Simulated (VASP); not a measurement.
**PbO: G0W0 quasiparticle levels with PBE**

The system is PbO.

```xyz
2
Lattice="0.0000 2.7988 2.7988 2.7988 0.0000 2.7988 2.7988 2.7988 0.0000" Properties=species:S:1:pos:R:3 pbc="T T T"
Pb    0.0000    0.0000    0.0000
O     1.3994    1.3994    1.3994
```

| Quantity | Value |
| --- | --- |
| Program | VASP 6.6.1 |
| Task | G0W0 quasiparticle levels |
| Functional | PBE |
| Potentials or basis | VASP PAW PBE potentials, release 64 (Pb_d_GW, O_GW) |
| Cutoff | 500 eV |
| k mesh | 4 × 4 × 4 |
| Occupations | gaussian, width 0.01 eV |
| Spin | no spin polarisation |
| Dipole correction | no |
| GW scheme | G0W0 |
| GW iterations | 1 |
| Cutoff of the response function | 110 |
| Frequency points | 48 |
| Empty bands | 90 |
| Further INCAR settings | ALGO = EVGW0; EDIFF = 1e-08; NBANDS = 101 |

```
Band gap on the k mesh, mean-field level : 0.43 eV, indirect (least direct gap 0.61 eV)
Quasiparticle gap                        : 1.11 eV
Least direct quasiparticle gap           : 1.48 eV
```

Mean-field levels at points of the mesh, in eV from the valence-band top:
```
           k point  band 7  band 8  band 9  band 10  band 11  band 12  band 13  band 14  band 15
(0.00, 0.00, 0.00)  -16.26   -6.85   -2.28    -2.28    -2.28     5.27     5.27     5.27     8.17
(0.50, 0.00, 0.00)  -15.64   -7.88   -2.75    -2.75    -2.22     2.42     5.48     5.48     8.76
(0.50, 0.50, 0.00)  -15.51   -7.87   -3.53    -3.53    -0.18     0.43     5.88     5.88     6.38
```

Wall time 2.5 min on 1 thread of Intel Xeon 6975P-C (shared host), peak memory 0.39 GiB.

Caveat: the k points lie up to 0.49 Å⁻¹ apart; screening cutoff and mesh are small and nothing is extrapolated, so the quasiparticle values aren't converged; spin-orbit coupling is left out, which moves the levels of the heavy elements. A k mesh can miss the band edges.

A second look at the settings:

There is a warning in the output of the VASP run above:

```
Automatic setting of frequency mesh for GW failed. Frequency mesh
properly not suitable for determining QP energies. Consider
increasing number of kpoints.
```

The frequency grid, with NOMEGA = 48 and OMEGAMAX left to VASP, is too coarse for a Kohn–Sham gap of 0.43 eV. The warning speaks of k-points, but it appears when OMEGAMAX/NOMEGA is more than about half the Kohn–Sham gap, and a denser frequency grid ends it on the same k mesh.

So the calculation was run again with these lines in the INCAR, and nothing else changed:

```
NOMEGA = 160
OMEGAMAX = 30
```

The warning no longer appears. A third run, with NOMEGA = 256, tests whether that is enough.

|  | first run | second run | third run |
| --- | --- | --- | --- |
| quasiparticle gap (eV) | 1.11 | 0.24 | 0.22 |
| least direct quasiparticle gap (eV) | 1.48 | 0.58 | 0.55 |

The coarse grid made the gap 0.87 eV wider than the second run's. Refining further moves it by only 0.02 eV, so about 0.22 eV is the value to keep from these settings. The k mesh, the bands and the response cutoff are unchanged, so this says nothing about their convergence.

All runs used VASP 6.6.1, the later ones in a build with local bug fixes that don't change this comparison. The second took 106 s on one core of an Intel Xeon 6975P-C, on a shared host.

Launch command:

```sh
cat potpaw_PBE.64/Pb_d_GW/POTCAR potpaw_PBE.64/O_GW/POTCAR > POTCAR
cp INCAR.step1 INCAR
mpirun -np 1 vasp_std > vasp.out
cp INCAR.step2 INCAR
mpirun -np 1 vasp_std > vasp.out
cp INCAR.step3 INCAR
mpirun -np 1 vasp_std > vasp.out
```
